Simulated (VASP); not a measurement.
# A single sheet of CrBr2: what the settings do to the work function, part 2 of 5

Wanted: the error that each setting leaves in the work function or ionisation potential of a single sheet of CrBr2.

VASP 6.6.1, plane waves and PAW; the level of theory is named at each step.

Still holding for the runs below: The cell holds one magnetic atom, so no antiferromagnetic order fits into it.

So far, highest filled level below the vacuum (eV): step 2 (the base run) 5.07.

### Step 3. Another mesh, mesh points along a 3, k-mesh 3×3×1

Level of this step: PBEsol, spin-polarised from a ferromagnetic start (one magnetic atom a cell); plane waves and PAW (Br, Cr) (VASP).

The mesh decides how well the Fermi level or the band edge is found.

Input file INCAR:

```
SYSTEM = CrBr2
PREC = Normal
ENCUT = 350
EDIFF = 1E-06
NELM = 120
ISMEAR = 0
SIGMA = 0.05
LREAL = .FALSE.
ALGO = Normal
GGA = PS
NBANDS = 17
ISPIN = 2
MAGMOM = 0 0 3
LMAXMIX = 4
LORBIT = 11
LWAVE = .FALSE.
LCHARG = .FALSE.
NCORE = 4
IDIPOL = 3
LDIPOL = .TRUE.
DIPOL = 0.5 0.5 0.5
LVHAR = .TRUE.
LVACPOTAV = .TRUE.
```

Input file POSCAR:

```
CrBr2
1.0
    4.1683699850      0.0000000000      0.0000000000
    2.5597016450      3.2898686630      0.0000000000
    0.0000000000      0.0000000000     18.0160793074
Br Cr
2 1
Direct
    0.5260881120      0.5260881120      0.5837052070
    0.2798100870      0.2798100870      0.4162947930
    0.9029490990      0.9029490990      0.5000000000
```

Input file KPOINTS:

```
Automatic mesh
0
Gamma
3 3 1
0 0 0
```

PAW data sets: Br and Cr (PBE family, release 64).

Started as:

```bash
mpirun -np 4 vasp_std
```

Log:

```text
[banner, memory and clock lines left out]
running    4 mpi-ranks, on    1 nodes
 distrk:  each k-point on    4 cores,    1 groups
 distr:  one band on    4 cores,    1 groups

 POSCAR found type information on POSCAR BrCr
 POSCAR found :  2 types and       3 ions
 [... a notice as in an earlier step ...]

 LDA part: xc-table for (Slater+PW92), standard interpolation
 POSCAR, INCAR and KPOINTS ok, starting setup
 FFT: planning ... GRIDC
 FFT: planning ... GRID_SOFT
 FFT: planning ... GRID
 WAVECAR not read
 entering main loop
       N       E                     dE             d eps       ncg     rms          rms(c)
DAV:   1     0.143700087382E+03    0.14370E+03   -0.51071E+03   272   0.616E+02
DAV:   2     0.660108279424E+01   -0.13710E+03   -0.12975E+03   362   0.170E+02
DAV:   3    -0.149328929719E+02   -0.21534E+02   -0.21154E+02   399   0.776E+01
DAV:   4    -0.156268780005E+02   -0.69399E+00   -0.69258E+00   302   0.169E+01
DAV:   5    -0.156486792822E+02   -0.21801E-01   -0.21793E-01   404   0.304E+00    0.110E+01
DAV:   6    -0.154499722419E+02    0.19871E+00   -0.10245E+01   386   0.332E+01    0.910E+00
DAV:   7    -0.152015060218E+02    0.24847E+00   -0.77835E-01   384   0.168E+01    0.452E+00
DAV:   8    -0.150932155743E+02    0.10829E+00   -0.25098E-01   378   0.413E+00    0.209E+00
DAV:   9    -0.150014122535E+02    0.91803E-01   -0.60215E-02   377   0.234E+00    0.794E-01
DAV:  10    -0.151131565070E+02   -0.11174E+00   -0.15242E-02   348   0.797E-01    0.432E-01
DAV:  11    -0.152437554778E+02   -0.13060E+00   -0.38228E-02   301   0.805E-01    0.319E-01
DAV:  12    -0.153516156271E+02   -0.10786E+00   -0.38428E-02   336   0.866E-01    0.161E-01
DAV:  13    -0.154113570817E+02   -0.59741E-01   -0.11736E-02   311   0.395E-01    0.910E-02
DAV:  14    -0.154378689477E+02   -0.26512E-01   -0.43092E-03   338   0.229E-01    0.357E-02
DAV:  15    -0.154385484965E+02   -0.67955E-03   -0.22102E-04   331   0.843E-02    0.166E-02
DAV:  16    -0.154386329302E+02   -0.84434E-04   -0.20816E-05   322   0.244E-02    0.114E-02
DAV:  17    -0.154387645032E+02   -0.13157E-03   -0.25011E-05   330   0.252E-02    0.494E-03
DAV:  18    -0.154389471018E+02   -0.18260E-03   -0.12972E-05   329   0.147E-02    0.288E-03
DAV:  19    -0.154390354790E+02   -0.88377E-04   -0.63824E-06   323   0.985E-03    0.193E-03
DAV:  20    -0.154391017165E+02   -0.66238E-04   -0.75638E-06   311   0.975E-03    0.105E-03
DAV:  21    -0.154391254852E+02   -0.23769E-04   -0.16317E-06   318   0.483E-03    0.615E-04
DAV:  22    -0.154391392470E+02   -0.13762E-04   -0.96070E-07   281   0.366E-03    0.388E-04
DAV:  23    -0.154391431692E+02   -0.39222E-05   -0.29797E-07   274   0.244E-03    0.298E-04
DAV:  24    -0.154391443005E+02   -0.11313E-05   -0.91543E-08   249   0.161E-03    0.161E-04
DAV:  25    -0.154391451786E+02   -0.87809E-06   -0.35568E-08   250   0.993E-04
 [... a notice as in an earlier step ...]

   1 F= -.15439145E+02 E0= -.15439145E+02  d E =-.224005E-11  mag=     4.0000
```

Wall time 4.2 s (4 MPI ranks of Intel Xeon 6975P-C (Granite Rapids), shared host); peak memory 0.48 GiB; 15 s of CPU time.

Parts of OUTCAR (step 3):

```text
 Found      4 irreducible k-points:

   k-points           NKPTS =      4   k-points in BZ     NKDIM =      4   number of bands    NBANDS=     17

   NELECT =      20.0000    total number of electrons

 E-fermi :  -2.5084

 spin component 1
 k-point     1 :       0.0000    0.0000    0.0000
  band No.  band energies     occupation
    ...
      8      -5.0741      1.00000
      9      -4.1421      1.00000
     10      -3.7084      1.00000
     11      -3.5909      1.00000
     12      -2.7341      1.00000
     13      -1.7296      0.00000
     14       0.2022      0.00000
     15       0.9706      0.00000
     16       2.1531      0.00000
     17       2.3045      0.00000

 k-point     2 :       0.3333    0.0000    0.0000
  band No.  band energies     occupation
    ...
      8      -5.5965      1.00000
      9      -3.7481      1.00000
     10      -3.6334      1.00000
     11      -3.4038      1.00000
     12      -2.8311      1.00000
     13      -2.0303      0.00000
     14       1.5879      0.00000
     15       1.7347      0.00000
     16       3.2576      0.00000
     17       3.4623      0.00000

 k-point     3 :       0.3333    0.3333    0.0000
  band No.  band energies     occupation
    ...
      8      -5.4099      1.00000
      9      -4.1858      1.00000
     10      -3.5404      1.00000
     11      -3.2632      1.00000
     12      -2.8378      1.00000
     13      -1.7696      0.00000
     14       1.5953      0.00000
     15       1.9643      0.00000
     16       3.1349      0.00000
     17       3.4931      0.00000

 k-point     4 :      -0.3333    0.3333    0.0000
  band No.  band energies     occupation
    ...
      8      -5.8800      1.00000
      9      -3.6951      1.00000
     10      -3.5830      1.00000
     11      -3.3561      1.00000
     12      -2.8538      1.00000
     13      -2.0379      0.00000
     14       2.1220      0.00000
     15       2.6396      0.00000
     16       4.0170      0.00000
     17       4.3501      0.00000
    ...

  Total       -1.0423995     -1.4975638     -1.2492098      0.2925011     -0.1744057     -0.3566750
  in kB       -6.7598905     -9.7116006     -8.1010418      1.8968497     -1.1310091     -2.3130133
  external PRESSURE =      -8.1908443 kB  Pullay stress =       0.0000000 kB

 POSITION                                       TOTAL-FORCE (eV/Angst)
 -----------------------------------------------------------------------------------
      3.53956      1.73076     10.51608        -0.118377     -0.057884     -0.397528
      1.88258      0.92054      7.50000         0.118377      0.057884      0.397528
      6.07511      2.97058      9.00804         0.000000      0.000000      0.000000
 -----------------------------------------------------------------------------------
    total drift:                                0.000107      0.000052      0.000075

  FREE ENERGIE OF THE ION-ELECTRON SYSTEM (eV)
  ---------------------------------------------------
  free  energy   TOTEN  =       -15.4391451786 eV

  energy  without entropy=      -15.4391451786  energy(sigma->0) =      -15.43914518

 vacuum level on the upper side and lower side of the slab         2.393         2.393

 total charge
# of ion       s       p       d       tot
------------------------------------------
    1        1.602   3.225   0.020   4.847
    2        1.602   3.225   0.020   4.847
    3        0.281   0.309   4.245   4.834
--------------------------------------------------
tot          3.485   6.759   4.284  14.529

 magnetization (x)
# of ion       s       p       d       tot
------------------------------------------
    1        0.001  -0.042   0.010  -0.032
    2        0.001  -0.042   0.010  -0.032
    3        0.059   0.033   3.665   3.758
--------------------------------------------------
tot          0.060  -0.052   3.684   3.693

[... 8 parts as in an earlier step ...]

[... 6 further parts left out ...]
```

A gap read on the k-mesh alone can miss the band edges.

Numbers from this step:

```yaml
free_energy_toten: -15.44 eV
fermi_energy: -2.508 eV
vacuum_levels: 2.393, 2.393 eV
ionisation_potentials_of_the_upper_and_lower_face: 5.127, 5.127 eV
electron_affinities_of_the_upper_and_lower_face: 4.431, 4.431 eV
highest_filled_level_below_the_vacuum: 5.127 eV
gap_on_the_k_mesh: 0.6962 eV
least_direct_gap_on_the_k_mesh: 0.8008 eV
```

Force by atom:

```
atom  x (eV/Å)  y (eV/Å)  z (eV/Å)   size
 Br1    -0.118    -0.058    -0.398  0.419
 Br2     0.118     0.058     0.398  0.419
 Cr3     0.000     0.000     0.000  0.000
```

Against the base run its depth below the vacuum changes by +0.05 eV and the energy by +7.7 meV an atom.

### Step 4. Another mesh, mesh points along a 5, k-mesh 5×5×1

INCAR, as its differences from that of step 3:

```diff
@@ -17,3 +17,4 @@
 LCHARG = .FALSE.
-NCORE = 4
+KPAR = 2
+NCORE = 2
 IDIPOL = 3
```

POSCAR is that of step 3.

Input file KPOINTS:

```
Automatic mesh
0
Gamma
5 5 1
0 0 0
```

Started as:

```bash
mpirun -np 4 vasp_std
```

Log:

```text
[banner, memory and clock lines left out]
running    4 mpi-ranks, on    1 nodes
[...]
[... a notice as in an earlier step ...]

 LDA part: xc-table for (Slater+PW92), standard interpolation
 POSCAR, INCAR and KPOINTS ok, starting setup
[...]
entering main loop
       N       E                     dE             d eps       ncg     rms          rms(c)
DAV:   1     0.141498720352E+03    0.14150E+03   -0.50596E+03   612   0.615E+02
DAV:   2     0.746754916150E+01   -0.13403E+03   -0.12733E+03   732   0.173E+02
DAV:   3    -0.148451482769E+02   -0.22313E+02   -0.21765E+02   893   0.765E+01
DAV:   4    -0.156474393147E+02   -0.80229E+00   -0.80001E+00   742   0.194E+01
[...]
DAV:  23    -0.154608986480E+02   -0.52395E-05   -0.42210E-07   611   0.262E-03    0.258E-04
DAV:  24    -0.154608997346E+02   -0.10866E-05   -0.96679E-08   637   0.161E-03    0.184E-04
DAV:  25    -0.154609006155E+02   -0.88093E-06   -0.30717E-08   613   0.930E-04
 [... a notice as in an earlier step ...]

   1 F= -.15460901E+02 E0= -.15460901E+02  d E =-.102493E-14  mag=     4.0000
```

Elapsed: 8 s, on 4 MPI ranks; peak memory 0.69 GiB.

OUTCAR, selected parts (step 4):

```text
  Total       -1.1921803     -1.6306947     -1.1852388      0.2818014     -0.1570647     -0.3212113
  in kB       -7.7312092    -10.5749458     -7.6861937      1.8274630     -1.0185543     -2.0830334
  external PRESSURE =      -8.6641162 kB  Pullay stress =       0.0000000 kB

 POSITION                                       TOTAL-FORCE (eV/Angst)
 -----------------------------------------------------------------------------------
      3.53956      1.73076     10.51608        -0.106631     -0.052140     -0.376484
      1.88258      0.92054      7.50000         0.106631      0.052140      0.376484
      6.07511      2.97058      9.00804         0.000000      0.000000      0.000000
 -----------------------------------------------------------------------------------
    total drift:                                0.000107      0.000052      0.000076

  FREE ENERGIE OF THE ION-ELECTRON SYSTEM (eV)
  ---------------------------------------------------
  free  energy   TOTEN  =       -15.4609006155 eV

  energy  without entropy=      -15.4609006155  energy(sigma->0) =      -15.46090062

 magnetization (x)
# of ion       s       p       d       tot
------------------------------------------
    1        0.000  -0.039   0.009  -0.030
    2        0.000  -0.039   0.009  -0.030
    3        0.058   0.034   3.662   3.754
--------------------------------------------------
tot          0.059  -0.045   3.681   3.695

[... 1 part as in an earlier step ...]

[... 2 further parts left out ...]
[key lines of the parts left out:]
E-fermi :  -2.4798
```

Against the base run its depth below the vacuum changes by +0.07 eV and the energy by +0.4 meV an atom.

### Step 5. Another mesh, mesh points along a 12, k-mesh 12×12×1

INCAR, as its differences from that of step 4:

```diff
@@ -17,4 +17,3 @@
 LCHARG = .FALSE.
-KPAR = 2
-NCORE = 2
+KPAR = 4
 IDIPOL = 3
```

POSCAR is that of step 4.

Input file KPOINTS:

```
Automatic mesh
0
Gamma
12 12 1
0 0 0
```

Started as:

```bash
mpirun -np 4 vasp_std
```

Log:

```text
[banner, memory and clock lines left out]
running    4 mpi-ranks, on    1 nodes
[...]
[... a notice as in an earlier step ...]

 LDA part: xc-table for (Slater+PW92), standard interpolation
 POSCAR, INCAR and KPOINTS ok, starting setup
[...]
entering main loop
       N       E                     dE             d eps       ncg     rms          rms(c)
DAV:   1     0.142484202083E+03    0.14248E+03   -0.51314E+03  2924   0.618E+02
DAV:   2     0.730522369263E+01   -0.13518E+03   -0.12781E+03  3646   0.172E+02
DAV:   3    -0.148041960524E+02   -0.22109E+02   -0.21597E+02  4198   0.771E+01
DAV:   4    -0.156481683113E+02   -0.84397E+00   -0.84236E+00  3637   0.202E+01
[...]
DAV:  23    -0.154622240416E+02   -0.46107E-05   -0.32020E-07  2913   0.240E-03    0.239E-04
DAV:  24    -0.154622256320E+02   -0.15904E-05   -0.14469E-07  2765   0.171E-03    0.164E-04
DAV:  25    -0.154622264680E+02   -0.83596E-06   -0.33571E-08  3220   0.103E-03
 [... a notice as in an earlier step ...]

   1 F= -.15462226E+02 E0= -.15462226E+02  d E =-.143564E-11  mag=     4.0000
```

It took 24 s on 4 MPI ranks; peak memory 1.2 GiB; 92 s of CPU time.

OUTCAR, selected parts (step 5):

```text
  Total       -1.1952711     -1.6474517     -1.1840672      0.2905837     -0.1584474     -0.3240390
  in kB       -7.7512526    -10.6836137     -7.6785962      1.8844155     -1.0275211     -2.1013712
  external PRESSURE =      -8.7044875 kB  Pullay stress =       0.0000000 kB

 POSITION                                       TOTAL-FORCE (eV/Angst)
 -----------------------------------------------------------------------------------
      3.53956      1.73076     10.51608        -0.107572     -0.052600     -0.376062
      1.88258      0.92054      7.50000         0.107572      0.052600      0.376062
      6.07511      2.97058      9.00804         0.000000      0.000000      0.000000
 -----------------------------------------------------------------------------------
    total drift:                                0.000107      0.000052      0.000076

  FREE ENERGIE OF THE ION-ELECTRON SYSTEM (eV)
  ---------------------------------------------------
  free  energy   TOTEN  =       -15.4622264680 eV

  energy  without entropy=      -15.4622264680  energy(sigma->0) =      -15.46222647

[... 2 parts as in an earlier step ...]

[... 2 further parts left out ...]
[key lines of the parts left out:]
E-fermi :  -2.4656
```

Against the base run its depth below the vacuum changes by -0.00 eV and the energy by +0.0 meV an atom.

### Step 6. Comparing the runs

Times are for 4 MPI ranks of Intel Xeon 6975P-C (Granite Rapids), shared host. Results by setting:

```csv
no.,mesh points along a,highest filled level below the vacuum (eV),energy at zero smearing (eV),time,memory (GiB)
1,3,5.127,-15.44,4.2 s,0.48
2,5,5.139,-15.46,8 s,0.69
3,12,5.073,-15.46,24 s,1.2
```

### Going back: LASPH was left off

The input of the single point in step 3 doesn't set LASPH, which is off by default. Inside the PAW spheres, exchange and correlation then miss part of what the density's non-spherical shape contributes. That usually matters most for d and f shells, such as those of Cr, and VASP doesn't warn of it.

The log of the same run has this warning:

```text
 -----------------------------------------------------------------------------
|                                                                             |
|           W    W    AA    RRRRR   N    N  II  N    N   GGGG   !!!           |
|           W    W   A  A   R    R  NN   N  II  NN   N  G    G  !!!           |
|           W    W  A    A  R    R  N N  N  II  N N  N  G       !!!           |
|           W WW W  AAAAAA  RRRRR   N  N N  II  N  N N  G  GGG   !            |
|           WW  WW  A    A  R   R   N   NN  II  N   NN  G    G                |
|           W    W  A    A  R    R  N    N  II  N    N   GGGG   !!!           |
|                                                                             |
|     Did not find any points to average over, which means that no vacuum     |
|     field-free region was found. Please increase the size of  your cell     |
|     in the dimension of the dipole correction to obtain accurate            |
|     workfunction values.                                                    |
|                                                                             |
 -----------------------------------------------------------------------------
```

Levels are measured from the potential in the vacuum, so it has to be flat there. Widening the vacuum shows whether it was wide enough.

The rerun turns LASPH on and has 16 Å more vacuum, with the slab unchanged. Its thresholds are tighter too, and the first input is also run with tightened thresholds, to tell their effect from the setting's. Gentler mixing helps it to converge. Changes to INCAR:

```diff
-EDIFF = 1E-06
+EDIFF = 1E-08
-NELM = 120
+NELM = 500
+AMIN = 0.01
+AMIX = 0.1
+BMIX = 1
+AMIX_MAG = 0.4
+BMIX_MAG = 1
+LASPH = .TRUE.
```

Started by `mpirun -np 4 vasp_std`, it ends with:

```text
DAV:  62    -0.154579579116E+02   -0.17917E-07   -0.47664E-11   239   0.394E-05    0.806E-06
DAV:  63    -0.154579579230E+02   -0.11418E-07   -0.54896E-11   239   0.359E-05    0.358E-06
DAV:  64    -0.154579579271E+02   -0.41109E-08   -0.15779E-11   290   0.237E-05
```

Before and after:

| run | LASPH | cell height (Å) | gap (eV) | direct gap (eV) | largest atomic moment (μB) | valence top below the vacuum, upper face (eV) | wall time |
| --- | --- | --- | --- | --- | --- | --- | --- |
| first run | off | 18.0 | 0.696 | 0.801 | 3.758 | 5.127 | 4.2 s |
| tighter thresholds and a steadier solver | off | 18.0 | 0.696 | 0.801 | 3.758 | 5.127 | 13 s |
| test | on | 26.0 | 0.752 | 0.853 | 3.754 | 5.137 | 26 s |
| rerun | on | 34.0 | 0.752 | 0.853 | 3.754 | 5.137 | 36 s |

The last two rows agree within 0.001 eV and 0.001 μB, so these results are converged in these settings to about that. The rerun's log still has the warning on the vacuum. The first run was on 4 MPI ranks of Intel Xeon 6975P-C (Granite Rapids), shared host. The new runs used another build of VASP 6.6.1, on 4 MPI ranks of AMD EPYC (Zen 4) in a virtual machine, shared host.

Other runs of this study shared this setting, and were rerun too:

| run | quantity | first | rerun | wall time, on various hosts |
| --- | --- | --- | --- | --- |
| PBEsol single point, 8×8×1 mesh, ENCUT 350 eV, SIGMA 0.05 eV, with tighter thresholds too in the rerun | valence top below the vacuum, lower face (eV) | 5.072 | 5.081 | 15 s (4 ranks) → 3.5 min (4 ranks) |
| PBEsol single point, 5×5×1 mesh, ENCUT 350 eV, SIGMA 0.05 eV (step 4), with tighter thresholds too in the rerun | largest atomic moment (μB) | 3.754 | 3.750 | 8 s (4 ranks) → 97 s (4 ranks) |
|  | valence top below the vacuum, upper face (eV) | 5.139 | 5.147 |  |
| PBEsol single point, 12×12×1 mesh, ENCUT 350 eV, SIGMA 0.05 eV (step 5), with tighter thresholds too in the rerun | gap (eV) | 0.475 | 0.528 | 24 s (4 ranks) → 2.9 min (4 ranks) |
|  | valence top below the vacuum, lower face (eV) | 5.072 | 5.080 |  |
| PBEsol single point, 8×8×1 mesh, ENCUT 210 eV, SIGMA 0.05 eV, with tighter thresholds too in the rerun | valence top below the vacuum, upper face (eV) | 5.068 | 5.092 | 6.4 s (4 ranks) → 74 s (4 ranks) |
| PBEsol single point, 8×8×1 mesh, ENCUT 280 eV, SIGMA 0.05 eV, with tighter thresholds too in the rerun | valence top below the vacuum, upper face (eV) | 5.069 | 5.076 | 12 s (4 ranks) → 2.1 min (4 ranks) |
| PBEsol single point, 8×8×1 mesh, ENCUT 350 eV, SIGMA 0.02 eV, with tighter thresholds too in the rerun | valence top below the vacuum, lower face (eV) | 5.072 | 5.081 | 15 s (4 ranks) → 3.6 min (4 ranks) |
| PBE single point, 8×8×1 mesh, ENCUT 350 eV, SIGMA 0.05 eV, with tighter thresholds too in the rerun | valence top below the vacuum, upper face (eV) | 5.073 | 5.084 | 16 s (4 ranks) → 98 s (4 ranks) |

The gap goes from 0.696 to 0.752 eV (+8.1 %) and the direct gap goes from 0.801 to 0.853 eV (+6.5 %). The new values replace the first ones. The other numbers above are still those of the first settings.

(Continued in part 3 of 5.)

[Lines on the potential files, build, host, timing and source positions are cut from VASP's logs without a mark.]

[Logs are printed without paths, hosts, clocks, repeated set-up lines and the standing remarks that a program may print on its own settings, such as how far it seeks lower states.]

[Hosts, paths, dates, database ids (printed as entryN), source tags and the programs' standing remarks are cut or masked in the printed files.]

[Runs that stopped without an error message from VASP are left out.]

[In band tables of VASP the shares of atoms and orbitals are scaled to a sum of 1 inside the atoms' spheres.]
